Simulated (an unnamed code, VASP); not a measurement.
**AgAu (Au-Ag-Ag-Au stack, (111) layers) in two plane-wave programs**

Aim: how closely do two programs agree when they are given the same cell, functional and k mesh? The cell is taken from a series of runs on this material, whose earlier steps may have relaxed, scaled, displaced or heated it; both programs get it as it stands.

Program: the unnamed code. Level of theory: plane waves, with VASP 6.6.1 beside it; PBEsol. Results are calculated unless marked as measured.

## 1. The structure

The cell holds 4 atoms: 2 Au and 2 Ag. Its edges and angles: a = 2.802 Å, b = 2.802 Å, c = 37.968 Å, α = 90.0°, β = 90.0°, γ = 120.0°. It derives from AgAu. Vacuum lies along c.

Structure file:

```xyz
4
Lattice="2.8016 0.0000 0.0000 -1.4008 2.4263 0.0000 0.0000 0.0000 37.9682" Properties=species:S:1:pos:R:3
Au    0.0000    0.0000    5.4347
Au    0.0000    0.0000   12.6494
Ag    0.0000    1.6175    7.8645
Ag    1.4008    0.8088   10.2195
```

## 2. VASP: zone-centre phonons, PBEsol

Second derivatives magnify differences that forces hide, and they need a tight electronic threshold.

Lines of VASP's logs that name or quote its potential files are left out.

The input, INCAR:

```
SYSTEM = AgAu
PREC = Accurate
ENCUT = 500
EDIFF = 1E-08
NELM = 120
ISMEAR = 1
SIGMA = 0.2
LREAL = .FALSE.
ALGO = Normal
GGA = PS
NBANDS = 28
LASPH = .TRUE.
LORBIT = 11
LWAVE = .FALSE.
LCHARG = .FALSE.
ISIF = 2
LDIPOL = .TRUE.
IDIPOL = 3
DIPOL = 0.5 0.5 0.238
LVHAR = .TRUE.
IBRION = 8
GGA_COMPAT = .FALSE.
NELMDL = -8
KPAR = 2
```

The input, POSCAR:

```
AgAu
1.0
    2.8016228175     -0.0000027965      0.0000000000
   -1.4008089869      2.4262779300      0.0000000000
    0.0000000000      0.0000000000     37.9681770654
Au Ag
2 2
Direct
    0.0000000000      0.0000000000      0.1431393384
    0.0000000000      0.0000000000      0.3331566389
    0.3333333333      0.6666666667      0.2071352857
    0.6666666667      0.3333333333      0.2691606916
```

The input, KPOINTS:

```
Automatic mesh
0
Gamma
6 6 1
0 0 0
```

The projector-augmented-wave data sets are Au and Ag (PBE family, release 64).

Launch:

```bash
mpirun -np 2 vasp_std
```

Numbers of over 12 decimals in the logs are rounded to 6 here.

The log of the run:

```text
[banner, memory and clock lines left out]
running    2 mpi-ranks, on    1 nodes
 distrk:  each k-point on    1 cores,    2 groups
 distr:  one band on    1 cores,    1 groups

 POSCAR found type information on POSCAR AuAg
 POSCAR found :  2 types and       4 ions
|                                                                             |
|               ----> ADVICE to this user running VASP <----                  |
|                                                                             |
|     You enforced a specific xc type in the INCAR file but a different       |
|     [... a line on the potential file left out ...]
|     I HOPE YOU KNOW WHAT YOU ARE DOING!                                     |
|                                                                             |

 LDA part: xc-table for (Slater+PW92), standard interpolation
 POSCAR, INCAR and KPOINTS ok, starting setup
 FFT: planning ... GRIDC
 FFT: planning ... GRID_SOFT
 FFT: planning ... GRID
 WAVECAR not read
 entering main loop
       N       E                     dE             d eps       ncg     rms          rms(c)
DAV:   1     0.286692679214E+03    0.28669E+03   -0.18214E+04   408   0.124E+03
DAV:   2     0.321795218231E+00   -0.28637E+03   -0.27065E+03   492   0.262E+02
DAV:   3    -0.149800754653E+02   -0.15302E+02   -0.14168E+02   488   0.559E+01
DAV:   4    -0.152455710567E+02   -0.26550E+00   -0.26507E+00   476   0.747E+00
DAV:   5    -0.152500047502E+02   -0.44337E-02   -0.44329E-02   460   0.100E+00
DAV:   6    -0.152501487901E+02   -0.14404E-03   -0.14402E-03   484   0.170E-01
DAV:   7    -0.152501552939E+02   -0.65039E-05   -0.65038E-05   484   0.337E-02
DAV:   8    -0.152501555872E+02   -0.29331E-06   -0.29313E-06   476   0.657E-03    0.141E+01
DAV:   9    -0.138265218601E+02    0.14236E+01   -0.46489E+00   428   0.156E+01    0.887E+00
DAV:  10    -0.137711954063E+02    0.55326E-01   -0.19281E-01   452   0.418E+00    0.422E+00
DAV:  11    -0.137642751680E+02    0.69202E-02   -0.87319E-02   424   0.383E+00    0.671E-01
DAV:  12    -0.137585598145E+02    0.57154E-02   -0.25210E-02   440   0.226E+00    0.128E-01
DAV:  13    -0.137587469881E+02   -0.18717E-03   -0.17079E-03   448   0.263E-01    0.542E-02
DAV:  14    -0.137588068118E+02   -0.59824E-04   -0.17463E-04   452   0.169E-01    0.316E-02
[...]
DAV:  23    -0.137590369262E+02   -0.10956E-06   -0.15132E-08   284   0.553E-04    0.111E-04
DAV:  24    -0.137590370162E+02   -0.89996E-07   -0.31207E-09   276   0.187E-04    0.692E-05
DAV:  25    -0.137590371124E+02   -0.96217E-07   -0.94452E-09   268   0.228E-04    0.491E-05
DAV:  26    -0.137590371716E+02   -0.59149E-07   -0.10867E-09   256   0.129E-04    0.131E-05
DAV:  27    -0.137590372133E+02   -0.41715E-07   -0.46927E-10   224   0.727E-05    0.296E-05
DAV:  28    -0.137590372407E+02   -0.27408E-07   -0.10998E-10   228   0.915E-05    0.175E-05
DAV:  29    -0.137590372523E+02   -0.11579E-07    0.15614E-11   224   0.240E-05    0.994E-06
DAV:  30    -0.137590372565E+02   -0.42073E-08    0.49978E-11   224   0.158E-05
   1 F= -.13759037E+02 E0= -.13750620E+02  d E =-.252515E-01
 Linear response reoptimize wavefunctions to high precision
DAV:   1    -0.137590372586E+02   -0.21546E-08    0.81580E-11   216   0.111E-05
DAV:   2    -0.137590372586E+02    0.58208E-10    0.80898E-11   244   0.423E-06
 Linear response DOF=           4
 Linear response progress:
  Degree of freedom:   1/  4
       N       E                     dE             d eps       ncg     rms          rms(c)
RMM:   1    -0.265608105448E+00   -0.26561E+00   -0.22519E-01  1789   0.304E+00
RMM:   2    -0.265873136849E+00   -0.26503E-03   -0.28653E-03  1692   0.335E-01    0.853E-02
RMM:   3    -0.265153937086E+00    0.71920E-03   -0.25212E-04  1711   0.871E-02    0.443E-02
RMM:   4    -0.264571390945E+00    0.58255E-03   -0.38286E-04  1772   0.920E-02    0.121E-02
RMM:   5    -0.264541505024E+00    0.29886E-04   -0.83091E-06  1780   0.177E-02    0.767E-03
RMM:   6    -0.264395533357E+00    0.14597E-03   -0.10380E-06  1827   0.579E-03    0.590E-03
RMM:   7    -0.264388977620E+00    0.65557E-05   -0.31894E-07  1839   0.251E-03    0.510E-04
RMM:   8    -0.264388014967E+00    0.96265E-06   -0.77075E-08  1831   0.115E-03    0.304E-04
RMM:   9    -0.264387855626E+00    0.15934E-06   -0.49529E-08  1827   0.530E-04    0.927E-05
RMM:  10    -0.264387684126E+00    0.17150E-06   -0.51408E-08  1859   0.120E-04    0.345E-05
RMM:  11    -0.264387453897E+00    0.23023E-06    0.33990E-09  1853   0.295E-05    0.106E-05
RMM:  12    -0.264387346344E+00    0.10755E-06   -0.84535E-10  1862   0.239E-05    0.543E-06
RMM:  13    -0.264387350180E+00   -0.38359E-08   -0.56205E-10  1810   0.915E-06    0.217E-06
 first order change of Fermi-energy   0.45138E-04
 force on displaced ion       1 direction 1 :  -0.342   0.000   0.000
 Linear response progress:
  Degree of freedom:   2/  4
       N       E                     dE             d eps       ncg     rms          rms(c)
RMM:   1    -0.348990395457E+00   -0.34899E+00    0.10528E+01  1171   0.106E+01
RMM:   2    -0.513621837652E+00   -0.16463E+00   -0.23124E-01   635   0.266E+00    0.201E+00
RMM:   3    -0.249238789030E+01   -0.19788E+01   -0.10977E+00   681   0.411E+00    0.866E+00
RMM:   4    -0.364301938880E+00    0.21281E+01   -0.58934E-01   638   0.302E+00    0.686E-01
RMM:   5    -0.348211206941E+00    0.16091E-01   -0.12889E-02   632   0.552E-01    0.947E-02
RMM:   6    -0.347918264497E+00    0.29294E-03   -0.25683E-04   644   0.854E-02    0.632E-02
RMM:   7    -0.348149012004E+00   -0.23075E-03   -0.87925E-05   636   0.471E-02    0.168E-02
RMM:   8    -0.348190314138E+00   -0.41302E-04   -0.61819E-06   646   0.140E-02    0.716E-03
RMM:   9    -0.348239352805E+00   -0.49039E-04   -0.24921E-06   643   0.694E-03    0.811E-03
RMM:  10    -0.348291493974E+00   -0.52141E-04   -0.38251E-06   652   0.775E-03    0.422E-03
RMM:  11    -0.348342670821E+00   -0.51177E-04   -0.17117E-06   662   0.322E-03    0.197E-03
RMM:  12    -0.348390647826E+00   -0.47977E-04   -0.20914E-06   676   0.248E-03    0.803E-04
RMM:  13    -0.348404608115E+00   -0.13960E-04   -0.90699E-07   671   0.122E-03    0.699E-04
RMM:  14    -0.348415168950E+00   -0.10561E-04   -0.65184E-07   672   0.117E-03    0.364E-04
[...]
RMM:  18    -0.348419720038E+00    0.56438E-06   -0.39290E-08   677   0.129E-04    0.564E-05
RMM:  19    -0.348419060330E+00    0.65971E-06    0.40035E-10   664   0.686E-05    0.226E-05
RMM:  20    -0.348418295755E+00    0.76458E-06   -0.35328E-09   659   0.566E-05    0.205E-05
RMM:  21    -0.348417990144E+00    0.30561E-06    0.61881E-09   649   0.269E-05    0.101E-05
RMM:  22    -0.348417909853E+00    0.80291E-07   -0.10224E-09   647   0.173E-05    0.324E-06
RMM:  23    -0.348417870780E+00    0.39073E-07   -0.16296E-09   586   0.748E-06    0.165E-06
RMM:  24    -0.348417852392E+00    0.18388E-07    0.16885E-09   529   0.661E-06    0.201E-07
RMM:  25    -0.348417852071E+00    0.32112E-09    0.28994E-09   315   0.428E-06    0.215E-07
 first order change of Fermi-energy   0.46135E+00
 force on displaced ion       1 direction 3 :   0.000   0.000  -8.068
 Linear response progress:
  Degree of freedom:   3/  4
       N       E                     dE             d eps       ncg     rms          rms(c)
RMM:   1    -0.284786042482E+00   -0.28479E+00   -0.20231E-01  1804   0.307E+00
RMM:   2    -0.282906606845E+00    0.18794E-02   -0.13302E-03  1682   0.254E-01    0.746E-02
RMM:   3    -0.282385962237E+00    0.52064E-03   -0.19657E-04  1702   0.734E-02    0.381E-02
RMM:   4    -0.281976665019E+00    0.40930E-03   -0.23733E-04  1740   0.784E-02    0.674E-03
RMM:   5    -0.281882341944E+00    0.94323E-04   -0.30634E-06  1766   0.112E-02    0.213E-03
RMM:   6    -0.281852468648E+00    0.29873E-04   -0.81471E-07  1785   0.452E-03    0.184E-03
RMM:   7    -0.281850766376E+00    0.17023E-05   -0.37802E-08  1810   0.104E-03    0.375E-04
RMM:   8    -0.281845646703E+00    0.51197E-05    0.10684E-08  1828   0.398E-04    0.480E-05
RMM:   9    -0.281844993391E+00    0.65331E-06    0.12038E-08  1851   0.849E-05    0.258E-05
RMM:  10    -0.281844883229E+00    0.11016E-06   -0.34827E-08  1856   0.233E-05    0.766E-06
RMM:  11    -0.281844859437E+00    0.23793E-07   -0.28016E-08  1862   0.127E-05    0.924E-06
RMM:  12    -0.281844845782E+00    0.13654E-07   -0.10671E-08  1849   0.620E-06    0.105E-06
RMM:  13    -0.281844848181E+00   -0.23989E-08   -0.76180E-09  1487   0.340E-06    0.473E-07
 first order change of Fermi-energy   0.38215E-04
 force on displaced ion       3 direction 1 :  -1.029   0.001  -0.000
 Linear response progress:
  Degree of freedom:   4/  4
       N       E                     dE             d eps       ncg     rms          rms(c)
RMM:   1     0.298935533032E+00    0.29894E+00    0.16386E+01  1171   0.104E+01
RMM:   2    -0.505188255531E+00   -0.80412E+00   -0.23898E-01   633   0.271E+00    0.190E+00
RMM:   3    -0.248662508641E+01   -0.19814E+01   -0.99328E-01   681   0.411E+00    0.878E+00
RMM:   4    -0.377866704881E+00    0.21088E+01   -0.69011E-01   648   0.293E+00    0.102E+00
RMM:   5    -0.338214077796E+00    0.39653E-01   -0.19770E-02   631   0.632E-01    0.220E-01
RMM:   6    -0.336730721086E+00    0.14834E-02   -0.57533E-04   644   0.106E-01    0.483E-02
RMM:   7    -0.336684881206E+00    0.45840E-04   -0.60506E-05   648   0.329E-02    0.177E-02
RMM:   8    -0.336687511458E+00   -0.26303E-05   -0.12041E-05   657   0.131E-02    0.103E-02
RMM:   9    -0.336702667325E+00   -0.15156E-04   -0.36063E-06   655   0.720E-03    0.575E-03
RMM:  10    -0.336718788533E+00   -0.16121E-04   -0.15966E-06   656   0.474E-03    0.569E-03
RMM:  11    -0.336743104236E+00   -0.24316E-04   -0.27535E-06   679   0.477E-03    0.250E-03
RMM:  12    -0.336761983094E+00   -0.18879E-04   -0.19001E-06   669   0.281E-03    0.103E-03
RMM:  13    -0.336773710127E+00   -0.11727E-04   -0.10128E-06   674   0.163E-03    0.104E-03
RMM:  14    -0.336782037710E+00   -0.83276E-05   -0.96014E-07   688   0.143E-03    0.230E-04
RMM:  15    -0.336783604587E+00   -0.15669E-05    0.20563E-07   677   0.532E-04    0.124E-04
RMM:  16    -0.336784088746E+00   -0.48416E-06   -0.13100E-09   677   0.301E-04    0.764E-05
RMM:  17    -0.336784194735E+00   -0.10599E-06    0.91823E-08   684   0.166E-04    0.657E-05
RMM:  18    -0.336783906746E+00    0.28799E-06    0.27946E-08   676   0.140E-04    0.615E-05
RMM:  19    -0.336783468520E+00    0.43823E-06    0.29097E-08   666   0.656E-05    0.377E-05
RMM:  20    -0.336783096418E+00    0.37210E-06   -0.64841E-09   659   0.500E-05    0.226E-05
RMM:  21    -0.336782871163E+00    0.22526E-06   -0.91894E-10   651   0.309E-05    0.866E-06
RMM:  22    -0.336782776525E+00    0.94638E-07   -0.28647E-09   580   0.178E-05    0.446E-06
RMM:  23    -0.336782751949E+00    0.24577E-07   -0.22512E-09   554   0.103E-05    0.157E-06
RMM:  24    -0.336782747507E+00    0.44422E-08   -0.74011E-10   526   0.680E-06    0.209E-07
 first order change of Fermi-energy   0.11790E+00
 force on displaced ion       3 direction 3 :   0.000   0.000  -1.425
 Linear response finished
```

## A fault in the set-up: the dipole correction in a response run

The input of VASP's phonon run in step 2 combines linear response (IBRION = 8) with the dipole correction (LDIPOL). VASP doesn't warn of that, but in this version the combination can spoil the modes that move atoms along the normal. The modes show it: a free slab can be moved in any direction at no cost, so three of them must be zero, yet only two lie within 10 cm⁻¹ of zero.

The rerun leaves the dipole correction out. Changes to INCAR:

```diff
-LDIPOL = .TRUE.
-IDIPOL = 3
-DIPOL = 0.5 0.5 0.238
-LVHAR = .TRUE.
```

The runs side by side:

| run | LDIPOL |
| --- | --- |
| first run | on |
| rerun | off |
| finite displacements | on |

The modes in cm⁻¹, with imaginary ones negative and each column sorted, so that a row need not be the same vibration throughout:

| no. | first run | rerun | finite displacements |
| --- | --- | --- | --- |
| 1 | -140.6 | -0.7 | -0.4 |
| 2 | -0.7 | -0.7 | -0.4 |
| 3 | -0.7 | -0.1 | -0.1 |
| 4 | 14.3 | 14.4 | 14.4 |
| 5 | 14.3 | 14.4 | 14.4 |
| 6 | 40.7 | 40.7 | 40.4 |
| 7 | 40.7 | 40.7 | 40.4 |
| 8 | 47.2 | 47.6 | 47.6 |
| 9 | 65.4 | 65.4 | 64.9 |
| 10 | 65.4 | 65.4 | 64.9 |
| 11 | 138.5 | 106.3 | 106.2 |
| 12 | 166.8 | 166.8 | 166.8 |

Finite displacements (IBRION = 6) are an independent check, and do work with the dipole correction. Row by row, the rerun and that check differ by at most 0.5 cm⁻¹. The first run was on 2 MPI ranks of Intel Xeon Platinum 8375C at 2.90GHz (Ice Lake), shared host. The new runs used another build of VASP 6.6.1, on 4 MPI ranks of AMD EPYC (Zen 3) in a virtual machine, shared host.

Row by row, the first run and the rerun differ most at no. 1 (-140.6 against -0.7 cm⁻¹) and no. 11 (138.5 against 106.3 cm⁻¹). The new values replace the first ones. The other numbers above are still those of the first settings.

(Part 1 of 3 ends here.)

[Lines on the potential files, build, host, timing and source positions are cut from VASP's logs without a mark.]

[Logs are printed without paths, hosts, clocks, repeated set-up lines and the standing remarks that a program may print on its own settings, such as how far it seeks lower states.]

[Hosts, paths, dates, database ids (printed as entryN), source tags and the programs' standing remarks are cut or masked in the printed files.]

[VASP runs that did not converge can be left out without a line of their own.]
